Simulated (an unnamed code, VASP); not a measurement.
# Te2Mo: VASP beside the unnamed code

One calculation is typed for both programs; each brings its own data sets. How far apart do they land? The cell is taken from a series of runs on this material, whose earlier steps may have relaxed, scaled, displaced or heated it; both programs get it as it stands.

Method: plane waves, with VASP 6.6.1 beside it; PBEsol, in the unnamed code.

### 1. The starting structure

The cell holds 3 atoms: 1 Mo and 2 Te. Cell: a = 3.361 Å, b = 3.361 Å, c = 30.424 Å, α = 90.0°, β = 90.0°, γ = 120.0°. Vacuum lies along c.

Coordinates:

```xyz
3
Lattice="3.3610 0.0000 0.0000 -1.6805 2.9107 0.0000 0.0000 0.0000 30.4240" Properties=species:S:1:pos:R:3
Mo    0.0000    0.0000   10.0000
Te    0.0000    1.9405   11.8948
Te    1.6805    0.9702    8.1052
```

### 2. VASP: zone-centre phonons, PBEsol

Second derivatives magnify differences that forces hide, and they need a tight electronic threshold.

Lines of VASP's logs that name or quote its potential files are left out.

Input file INCAR:

```
SYSTEM = Te2Mo
PREC = Accurate
ENCUT = 500
EDIFF = 1E-08
NELM = 120
ISMEAR = 1
SIGMA = 0.2
LREAL = .FALSE.
ALGO = Normal
GGA = PS
NBANDS = 19
LASPH = .TRUE.
LORBIT = 11
LWAVE = .FALSE.
LCHARG = .FALSE.
ISIF = 2
LDIPOL = .TRUE.
IDIPOL = 3
DIPOL = 0.5 0.5 0.329
LVHAR = .TRUE.
IBRION = 8
GGA_COMPAT = .FALSE.
NELMDL = -8
KPAR = 2
```

Input file POSCAR:

```
Te2Mo
1.0
    3.3610107705      0.0000000000      0.0000000000
   -1.6805053853      2.9107207097      0.0000000000
    0.0000000000      0.0000000000     30.4240000000
Mo Te
1 2
Direct
    0.0000000000      0.0000000000      0.3286878780
    0.3333333333      0.6666666667      0.3909668739
    0.6666666667      0.3333333333      0.2664088821
```

Input file KPOINTS:

```
Automatic mesh
0
Gamma
15 15 1
0 0 0
```

Potentials, in the order of the species: Mo_sv and Te (PBE family, release 64).

Started as:

```bash
$ mpirun -np 2 vasp_std
```

Numbers of over 12 decimals in the logs are rounded to 6 here.

The program printed:

```text
[banner, memory and clock lines left out]
running    2 mpi-ranks, on    1 nodes
 distrk:  each k-point on    1 cores,    2 groups
 distr:  one band on    1 cores,    1 groups

 POSCAR found type information on POSCAR MoTe
 POSCAR found :  2 types and       3 ions
|                                                                             |
|               ----> ADVICE to this user running VASP <----                  |
|                                                                             |
|     You enforced a specific xc type in the INCAR file but a different       |
|     [... a line on the potential file left out ...]
|     I HOPE YOU KNOW WHAT YOU ARE DOING!                                     |
|                                                                             |

 LDA part: xc-table for (Slater+PW92), standard interpolation
 POSCAR, INCAR and KPOINTS ok, starting setup
 FFT: planning ... GRIDC
 FFT: planning ... GRID_SOFT
 FFT: planning ... GRID
 WAVECAR not read
 entering main loop
       N       E                     dE             d eps       ncg     rms          rms(c)
DAV:   1     0.131991354232E+03    0.13199E+03   -0.12073E+04  1458   0.972E+02
DAV:   2    -0.907859744331E+01   -0.14107E+03   -0.13810E+03  1450   0.197E+02
DAV:   3    -0.195955812854E+02   -0.10517E+02   -0.10377E+02  1415   0.470E+01
DAV:   4    -0.198241106077E+02   -0.22853E+00   -0.22799E+00  1512   0.710E+00
DAV:   5    -0.198267858537E+02   -0.26752E-02   -0.26739E-02  1488   0.841E-01
DAV:   6    -0.198268425981E+02   -0.56744E-04   -0.56742E-04  1515   0.993E-02
DAV:   7    -0.198268434865E+02   -0.88838E-06   -0.88822E-06  1486   0.121E-02
DAV:   8    -0.198268435118E+02   -0.25367E-07   -0.25105E-07  1526   0.155E-03    0.172E+01
DAV:   9    -0.193091950826E+02    0.51765E+00   -0.30960E+00  1086   0.108E+01    0.635E+00
DAV:  10    -0.193394938623E+02   -0.30299E-01   -0.39643E+00  1099   0.858E+00    0.412E+00
DAV:  11    -0.190846247256E+02    0.25487E+00   -0.15363E+00  1070   0.595E+00    0.158E+00
DAV:  12    -0.190902388226E+02   -0.56141E-02   -0.85565E-02  1223   0.153E+00    0.103E+00
DAV:  13    -0.190818167907E+02    0.84220E-02   -0.56612E-02  1123   0.140E+00    0.228E-01
DAV:  14    -0.190816833514E+02    0.13344E-03   -0.20696E-03  1209   0.304E-01    0.115E-01
[...]
DAV:  25    -0.190824776768E+02   -0.28931E-05   -0.27378E-08  1098   0.500E-04    0.699E-04
DAV:  26    -0.190824792916E+02   -0.16148E-05   -0.25778E-08  1117   0.413E-04    0.613E-04
DAV:  27    -0.190824807764E+02   -0.14848E-05   -0.32082E-08   979   0.799E-04    0.548E-04
DAV:  28    -0.190824810253E+02   -0.24889E-06    0.52556E-10   981   0.188E-04    0.337E-04
DAV:  29    -0.190824812172E+02   -0.19190E-06   -0.76402E-10   921   0.249E-04    0.679E-05
DAV:  30    -0.190824812382E+02   -0.21014E-07    0.25240E-09   840   0.521E-05    0.803E-05
DAV:  31    -0.190824812557E+02   -0.17490E-07    0.25841E-09   760   0.355E-05    0.622E-06
DAV:  32    -0.190824812599E+02   -0.42155E-08    0.26379E-09   719   0.155E-05
   1 F= -.19082481E+02 E0= -.19085277E+02  d E =0.838576E-02
 Linear response reoptimize wavefunctions to high precision
DAV:   1    -0.190824812618E+02   -0.18845E-08    0.26621E-09   798   0.112E-05
DAV:   2    -0.190824812618E+02    0.29104E-10    0.26747E-09   693   0.348E-06
DAV:   3    -0.190824812618E+02   -0.30923E-10    0.26679E-09   647   0.179E-06
 Linear response DOF=           4
 Linear response progress:
  Degree of freedom:   1/  4
       N       E                     dE             d eps       ncg     rms          rms(c)
RMM:   1    -0.774335293232E+00   -0.77434E+00    0.41983E+00  2608   0.212E+01
RMM:   2    -0.572576340996E+00    0.20176E+00   -0.30867E-01  3692   0.380E+00    0.115E-01
RMM:   3    -0.573176921121E+00   -0.60058E-03   -0.58213E-03  4780   0.507E-01    0.583E-02
RMM:   4    -0.572488050712E+00    0.68887E-03   -0.46086E-04  5412   0.138E-01    0.240E-02
RMM:   5    -0.572299510637E+00    0.18854E-03   -0.85494E-05  5511   0.457E-02    0.446E-03
RMM:   6    -0.572345767715E+00   -0.46257E-04   -0.24523E-05  5261   0.163E-02    0.185E-03
RMM:   7    -0.572357311100E+00   -0.11543E-04    0.48309E-06  5547   0.711E-03    0.127E-03
RMM:   8    -0.572374367588E+00   -0.17056E-04   -0.85473E-07  4956   0.394E-03    0.671E-04
RMM:   9    -0.572378887648E+00   -0.45201E-05   -0.21883E-06  5288   0.195E-03    0.846E-05
RMM:  10    -0.572378643229E+00    0.24442E-06   -0.26835E-07  5788   0.103E-03    0.864E-05
RMM:  11    -0.572379520384E+00   -0.87716E-06   -0.40430E-07  5562   0.586E-04    0.506E-05
RMM:  12    -0.572380671196E+00   -0.11508E-05   -0.39080E-07  5305   0.374E-04    0.873E-06
RMM:  13    -0.572380804433E+00   -0.13324E-06   -0.23687E-07  6097   0.193E-04    0.934E-06
RMM:  14    -0.572381109507E+00   -0.30507E-06    0.52719E-09  5336   0.125E-04    0.216E-06
RMM:  15    -0.572381084502E+00    0.25005E-07   -0.22292E-08  5844   0.692E-05    0.225E-06
RMM:  16    -0.572381120614E+00   -0.36111E-07   -0.36880E-08  5678   0.426E-05    0.245E-06
RMM:  17    -0.572381177621E+00   -0.57007E-07   -0.48946E-08  5526   0.289E-05    0.129E-06
RMM:  18    -0.572381203907E+00   -0.26286E-07   -0.75510E-10  5659   0.183E-05    0.738E-07
RMM:  19    -0.572381246638E+00   -0.42731E-07   -0.10920E-08  5447   0.136E-05    0.561E-07
RMM:  20    -0.572381231165E+00    0.15473E-07   -0.11204E-10  3886   0.850E-06    0.280E-07
RMM:  21    -0.572381246614E+00   -0.15449E-07   -0.55220E-09  3897   0.639E-06    0.265E-07
RMM:  22    -0.572381235971E+00    0.10643E-07   -0.23841E-09  2895   0.482E-06    0.231E-07
RMM:  23    -0.572381245851E+00   -0.98800E-08   -0.38657E-09  2725   0.397E-06    0.826E-08
 first order change of Fermi-energy   0.28248E-04
 force on displaced ion       1 direction 1 :  -8.829   0.000   0.000
 Linear response progress:
  Degree of freedom:   2/  4
       N       E                     dE             d eps       ncg     rms          rms(c)
RMM:   1    -0.928981682839E+00   -0.92898E+00    0.50616E+00  1247   0.209E+01
RMM:   2    -0.752993920182E+00    0.17599E+00   -0.32447E-01  1710   0.363E+00    0.600E-01
RMM:   3    -0.733447736821E+00    0.19546E-01   -0.16944E-01  1955   0.131E+00    0.491E-01
RMM:   4    -0.706911979082E+00    0.26536E-01   -0.17732E-02  1790   0.496E-01    0.106E-01
RMM:   5    -0.706817698502E+00    0.94281E-04   -0.24519E-03  2109   0.177E-01    0.571E-02
RMM:   6    -0.706859693681E+00   -0.41995E-04   -0.11196E-04  2137   0.504E-02    0.492E-02
RMM:   7    -0.706911337680E+00   -0.51644E-04   -0.51753E-05  1854   0.351E-02    0.149E-02
RMM:   8    -0.707112058209E+00   -0.20072E-03   -0.57422E-05  1940   0.266E-02    0.101E-02
RMM:   9    -0.707134347588E+00   -0.22289E-04   -0.24464E-07  2250   0.789E-03    0.963E-03
RMM:  10    -0.707212195649E+00   -0.77848E-04    0.13761E-06  1883   0.669E-03    0.491E-03
RMM:  11    -0.707337726358E+00   -0.12553E-03   -0.36717E-06  1813   0.872E-03    0.630E-03
RMM:  12    -0.707375487275E+00   -0.37761E-04    0.26843E-06  2116   0.441E-03    0.262E-03
RMM:  13    -0.707401617351E+00   -0.26130E-04   -0.84270E-07  1935   0.380E-03    0.147E-03
RMM:  14    -0.707412450289E+00   -0.10833E-04    0.71484E-07  2175   0.276E-03    0.265E-03
[...]
RMM:  21    -0.707382328439E+00    0.44695E-06    0.56624E-08  2053   0.610E-05    0.418E-05
RMM:  22    -0.707382368122E+00   -0.39683E-07    0.40283E-09  2021   0.256E-05    0.188E-05
RMM:  23    -0.707382486389E+00   -0.11827E-06   -0.69903E-09  2018   0.154E-05    0.126E-05
RMM:  24    -0.707382732907E+00   -0.24652E-06    0.14192E-08  1981   0.116E-05    0.874E-06
RMM:  25    -0.707383038836E+00   -0.30593E-06    0.37764E-09  2109   0.105E-05    0.361E-06
RMM:  26    -0.707383200611E+00   -0.16178E-06    0.11207E-08  2159   0.722E-06    0.645E-06
RMM:  27    -0.707383241794E+00   -0.41182E-07    0.40948E-09  1798   0.600E-06    0.772E-07
RMM:  28    -0.707383248565E+00   -0.67710E-08    0.17881E-09  1512   0.416E-06    0.318E-07
 first order change of Fermi-energy   0.11293E+00
 force on displaced ion       1 direction 3 :   0.000   0.000 -44.023
 Linear response progress:
  Degree of freedom:   3/  4
       N       E                     dE             d eps       ncg     rms          rms(c)
RMM:   1    -0.380162481936E-01   -0.38016E-01   -0.17204E-02 10572   0.906E-01
RMM:   2    -0.346366572530E-01    0.33796E-02   -0.38427E-03  7269   0.293E-01    0.675E-02
RMM:   3    -0.346912137360E-01   -0.54556E-04   -0.27278E-04  7359   0.705E-02    0.378E-02
RMM:   4    -0.346961021732E-01   -0.48884E-05   -0.22355E-05  7604   0.219E-02    0.232E-02
RMM:   5    -0.347049093469E-01   -0.88072E-05   -0.71852E-06  7208   0.148E-02    0.248E-03
RMM:   6    -0.346992696017E-01    0.56397E-05   -0.32455E-07  7893   0.375E-03    0.783E-04
RMM:   7    -0.346966763464E-01    0.25933E-05    0.10907E-07  7878   0.951E-04    0.530E-04
RMM:   8    -0.346963560541E-01    0.32029E-06   -0.41568E-09  7448   0.357E-04    0.344E-04
RMM:   9    -0.346961893741E-01    0.16668E-06    0.42830E-08  7275   0.207E-04    0.704E-05
RMM:  10    -0.346961910505E-01   -0.16764E-08    0.45451E-09  8334   0.659E-05    0.378E-05
 first order change of Fermi-energy   0.12414E-03
 force on displaced ion       2 direction 1 :  -5.196   0.000  -0.001
 Linear response progress:
  Degree of freedom:   4/  4
       N       E                     dE             d eps       ncg     rms          rms(c)
RMM:   1    -0.135777952405E+00   -0.13578E+00   -0.44733E-02  2636   0.183E+00
RMM:   2    -0.920915983977E-01    0.43686E-01   -0.14908E-02  1786   0.621E-01    0.342E-01
RMM:   3    -0.888916344772E-01    0.32000E-02   -0.33026E-02  1869   0.541E-01    0.286E-01
RMM:   4    -0.833294811099E-01    0.55622E-02   -0.32759E-03  1575   0.218E-01    0.117E-01
RMM:   5    -0.833604546438E-01   -0.30974E-04   -0.27520E-04  1661   0.723E-02    0.752E-02
RMM:   6    -0.835311265262E-01   -0.17067E-03   -0.16024E-04  1624   0.665E-02    0.380E-02
RMM:   7    -0.835378383808E-01   -0.67119E-05   -0.41216E-05  1622   0.373E-02    0.154E-02
RMM:   8    -0.836177262011E-01   -0.79888E-04   -0.68796E-06  1826   0.114E-02    0.470E-03
RMM:   9    -0.836740920499E-01   -0.56366E-04   -0.16443E-06  1721   0.420E-03    0.172E-03
RMM:  10    -0.836987258076E-01   -0.24634E-04   -0.62030E-07  1685   0.250E-03    0.101E-03
RMM:  11    -0.837487713835E-01   -0.50046E-04   -0.12682E-06  1687   0.302E-03    0.792E-04
RMM:  12    -0.837522741217E-01   -0.35027E-05   -0.27130E-07  1785   0.122E-03    0.444E-04
RMM:  13    -0.837587394545E-01   -0.64653E-05   -0.27245E-07  1768   0.111E-03    0.193E-04
RMM:  14    -0.837592755589E-01   -0.53610E-06   -0.22554E-07  1910   0.779E-04    0.153E-04
RMM:  15    -0.837577126372E-01    0.15629E-05    0.33036E-09  1849   0.548E-04    0.842E-05
RMM:  16    -0.837565329882E-01    0.11796E-05    0.88085E-08  1862   0.231E-04    0.410E-05
RMM:  17    -0.837555660753E-01    0.96691E-06   -0.37684E-10  1832   0.141E-04    0.201E-05
RMM:  18    -0.837546457234E-01    0.92035E-06    0.46346E-08  1949   0.120E-04    0.236E-05
RMM:  19    -0.837543683444E-01    0.27738E-06   -0.17709E-08  1786   0.522E-05    0.961E-06
RMM:  20    -0.837543779519E-01   -0.96075E-08   -0.37378E-08  1772   0.153E-05    0.600E-06
 first order change of Fermi-energy  -0.33445E+00
 force on displaced ion       2 direction 3 :   0.000   0.000  -4.471
 Linear response finished
```

Hardware: 2 MPI ranks of Intel Xeon 6975P-C (Granite Rapids), shared host.

From OUTCAR (step 2):

```text
ion  position               nearest neighbor table
   1  0.000  0.000  0.329-   3 2.71   2 2.71   3 2.71   2 2.71   3 2.71   2 2.71
   2  0.333  0.667  0.391-   1 2.71   1 2.71   1 2.71
   3  0.667  0.333  0.266-   1 2.71   1 2.71   1 2.71

  LATTYP: Found a hexagonal cell.
 ALAT       =     3.3610107705
 C/A-ratio  =     9.0520388292

 Subroutine GETGRP returns: Found 12 space group operations
 (whereof  6 operations were pure point group operations)

The static configuration has the point symmetry C_3v.
 The point group associated with its full space group is D_3d.

 Found     27 irreducible k-points:

   k-points           NKPTS =     27   k-points in BZ     NKDIM =     27   number of bands    NBANDS=     19

   dimension x,y,z NGX =    28 NGY =   28 NGZ =  224
   dimension x,y,z NGXF=    56 NGYF=   56 NGZF=  448

   ENCUT  =  500.0 eV  36.75 Ry    6.06 a.u.   6.13  6.13 55.47*2*pi/ulx,y,z

   NELECT =      26.0000    total number of electrons

 k-points in reciprocal lattice and weights: Automatic mesh
   0.00000000  0.00000000  0.00000000       0.004
   0.06666667  0.00000000  0.00000000       0.027
   0.13333333  0.00000000  0.00000000       0.027
   0.20000000 -0.00000000  0.00000000       0.027
   0.26666667  0.00000000  0.00000000       0.027
   0.33333333  0.00000000  0.00000000       0.027
   0.40000000  0.00000000  0.00000000       0.027
   0.46666667  0.00000000  0.00000000       0.027
   0.06666667  0.06666667  0.00000000       0.027
[...]
0.33333333  0.26666667  0.00000000       0.053
   0.33333333  0.33333333  0.00000000       0.009

 dipolmoment           0.000000      0.000000      0.000000 electrons x Angstroem

 average (electrostatic) potential at core
       1 -82.6987       2 -95.6051       3 -95.6051

  Total        1.4638248      1.4638248      0.0960504     -0.0000000      0.0000000      0.0000000
  in kB        7.8797591      7.8797591      0.5170386     -0.0000000      0.0000000      0.0000000
  external PRESSURE =       5.4255189 kB  Pullay stress =       0.0000000 kB

  energy-cutoff  :      500.00
  volume of cell :      297.64
      direct lattice vectors                 reciprocal lattice vectors
     3.361010771  0.000000000  0.000000000     0.297529543  0.171778762  0.000000000
    -1.680505385  2.910720710  0.000000000     0.000000000  0.343557524  0.000000000
     0.000000000  0.000000000 30.424000000     0.000000000  0.000000000  0.032868788

 POSITION                                       TOTAL-FORCE (eV/Angst)
 -----------------------------------------------------------------------------------
      0.00000      0.00000     10.00000        -0.000000      0.000000      0.000000
     -0.00000      1.94048     11.89478        -0.000000      0.000000      0.027612
      1.68051      0.97024      8.10522         0.000000     -0.000000     -0.027612
 -----------------------------------------------------------------------------------
    total drift:                               -0.000000     -0.000000      0.000055

 Eigenvectors and eigenvalues of the dynamical matrix
 ----------------------------------------------------

   1 f  =   10.874864 THz    68.328784 2PiTHz  362.746410 cm-1    44.974803 meV
             X         Y         Z           dx          dy          dz
      0.000000  0.000000 10.000000    -0.000000    0.000000    0.976637
     -0.000000  1.940480 11.894776    -0.000000    0.000000   -0.151953
      1.680505  0.970240  8.105224     0.000000   -0.000000   -0.151953

   2 f  =    5.564619 THz    34.963530 2PiTHz  185.615698 cm-1    23.013403 meV
             X         Y         Z           dx          dy          dz
      0.000000  0.000000 10.000000    -0.311362    0.793357   -0.000000
     -0.000000  1.940480 11.894776     0.135133   -0.344323    0.000000
      1.680505  0.970240  8.105224     0.135133   -0.344323   -0.000000

   3 f  =    5.564619 THz    34.963530 2PiTHz  185.615698 cm-1    23.013403 meV
             X         Y         Z           dx          dy          dz
      0.000000  0.000000 10.000000    -0.793357   -0.311362   -0.000000
     -0.000000  1.940480 11.894776     0.344323    0.135133   -0.000000
      1.680505  0.970240  8.105224     0.344323    0.135133    0.000000

   4 f  =    5.020030 THz    31.541777 2PiTHz  167.450166 cm-1    20.761165 meV
             X         Y         Z           dx          dy          dz
      0.000000  0.000000 10.000000    -0.000000   -0.000000    0.000000
     -0.000000  1.940480 11.894776     0.000000    0.000000    0.707107
      1.680505  0.970240  8.105224    -0.000000   -0.000000   -0.707107

   5 f  =    3.380982 THz    21.243339 2PiTHz  112.777434 cm-1    13.982614 meV
             X         Y         Z           dx          dy          dz
      0.000000  0.000000 10.000000    -0.000000    0.000000    0.000000
     -0.000000  1.940480 11.894776    -0.258329    0.658230    0.000000
      1.680505  0.970240  8.105224     0.258329   -0.658230    0.000000

   6 f  =    3.380982 THz    21.243339 2PiTHz  112.777434 cm-1    13.982614 meV
             X         Y         Z           dx          dy          dz
      0.000000  0.000000 10.000000    -0.000000   -0.000000    0.000000
     -0.000000  1.940480 11.894776     0.658230    0.258329   -0.000000
      1.680505  0.970240  8.105224    -0.658230   -0.258329    0.000000

   7 f/i=    0.002586 THz     0.016246 2PiTHz    0.086248 cm-1     0.010693 meV
             X         Y         Z           dx          dy          dz
      0.000000  0.000000 10.000000     0.269540    0.448315   -0.000000
     -0.000000  1.940480 11.894776     0.310525    0.516483   -0.000000
      1.680505  0.970240  8.105224     0.310525    0.516483   -0.000000

   8 f/i=    0.002586 THz     0.016246 2PiTHz    0.086248 cm-1     0.010693 meV
             X         Y         Z           dx          dy          dz
      0.000000  0.000000 10.000000     0.448315   -0.269540    0.000000
     -0.000000  1.940480 11.894776     0.516483   -0.310525    0.000000
      1.680505  0.970240  8.105224     0.516483   -0.310525    0.000000

   9 f/i=    3.766784 THz    23.667400 2PiTHz  125.646380 cm-1    15.578159 meV
             X         Y         Z           dx          dy          dz
      0.000000  0.000000 10.000000     0.000000    0.000000    0.214894
     -0.000000  1.940480 11.894776     0.000000    0.000000    0.690587
      1.680505  0.970240  8.105224     0.000000    0.000000    0.690587

 ELASTIC MODULI CONTR FROM IONIC RELAXATION (kBar)
 Direction    XX          YY          ZZ          XY          YZ          ZX
 --------------------------------------------------------------------------------
 XX         -97.2316    -50.6266   -195.8569      0.0000     72.4546     -0.0000
 YY         -50.6266    -97.2316   -195.8569      0.0000    -72.4546      0.0000
 ZZ        -195.8569   -195.8569   -518.8742      0.0000     -0.0000      0.0000
 XY           0.0000      0.0000      0.0000    -23.3025      0.0000     65.9464
 YZ          72.4546    -72.4546     -0.0000      0.0000   -225.2838      0.0000
 ZX          -0.0000      0.0000      0.0000     65.9464      0.0000   -186.6296
 --------------------------------------------------------------------------------

 vacuum level on the upper side and lower side of the slab         3.213         3.213
```

This run has no spin polarisation, so a moment on Mo, if there is one, isn't seen. Energies printed during the response cycles are not total energies of the cell. The PAW data sets were made with PBE, which is usual practice but a small mismatch for other functionals.

### Correction: the dipole correction in a response run

The input of VASP's phonon run in step 2 combines linear response (IBRION = 8) with the dipole correction (LDIPOL). VASP doesn't warn of that, but in this version the combination can spoil the modes that move atoms along the normal. The modes show it: a free slab can be moved in any direction at no cost, so three of them must be zero, yet only two lie within 10 cm⁻¹ of zero.

The rerun leaves the dipole correction out. Changes to INCAR:

```diff
-LDIPOL = .TRUE.
-IDIPOL = 3
-DIPOL = 0.5 0.5 0.329
-LVHAR = .TRUE.
-KPAR = 2
+KPAR = 4
```

KPAR shares the k points among the ranks. Before and after:

| run | LDIPOL |
| --- | --- |
| first run | on |
| rerun | off |
| finite displacements | on |

The modes in cm⁻¹, with imaginary ones negative and each column sorted, so that a row need not be the same vibration throughout:

| no. | first run | rerun | finite displacements |
| --- | --- | --- | --- |
| 1 | -125.6 | -0.1 | -0.1 |
| 2 | -0.1 | -0.1 | 0.0 |
| 3 | -0.1 | -0.1 | 0.0 |
| 4 | 112.8 | 112.8 | 112.8 |
| 5 | 112.8 | 112.8 | 112.8 |
| 6 | 167.5 | 167.4 | 167.3 |
| 7 | 185.6 | 185.6 | 185.6 |
| 8 | 185.6 | 185.6 | 185.6 |
| 9 | 362.7 | 248.1 | 248.1 |

Finite displacements (IBRION = 6) are an independent check, and do work with the dipole correction. Row by row, the rerun and that check differ by at most 0.1 cm⁻¹. The first run was on 2 MPI ranks of Intel Xeon 6975P-C (Granite Rapids), shared host. The new runs used another build of VASP 6.6.1, on 4 MPI ranks of AMD EPYC (Zen 5) in a virtual machine, shared host.

Row by row, the first run and the rerun differ most at no. 1 (-125.6 against -0.1 cm⁻¹) and no. 9 (362.7 against 248.1 cm⁻¹). These values supersede the first ones. Other numbers and conclusions above still rest on the first settings, and may be off too.

(Part 1 of 2 ends here.)

[Lines on the potential files, build, host, timing and source positions are cut from VASP's logs without a mark.]

[Logs are printed without paths, hosts, clocks, repeated set-up lines and the standing remarks that a program may print on its own settings, such as how far it seeks lower states.]

[Hosts, paths, dates, database ids (printed as entryN), source tags and the programs' standing remarks are cut or masked in the printed files.]

[VASP runs that did not converge can be left out without a line of their own.]
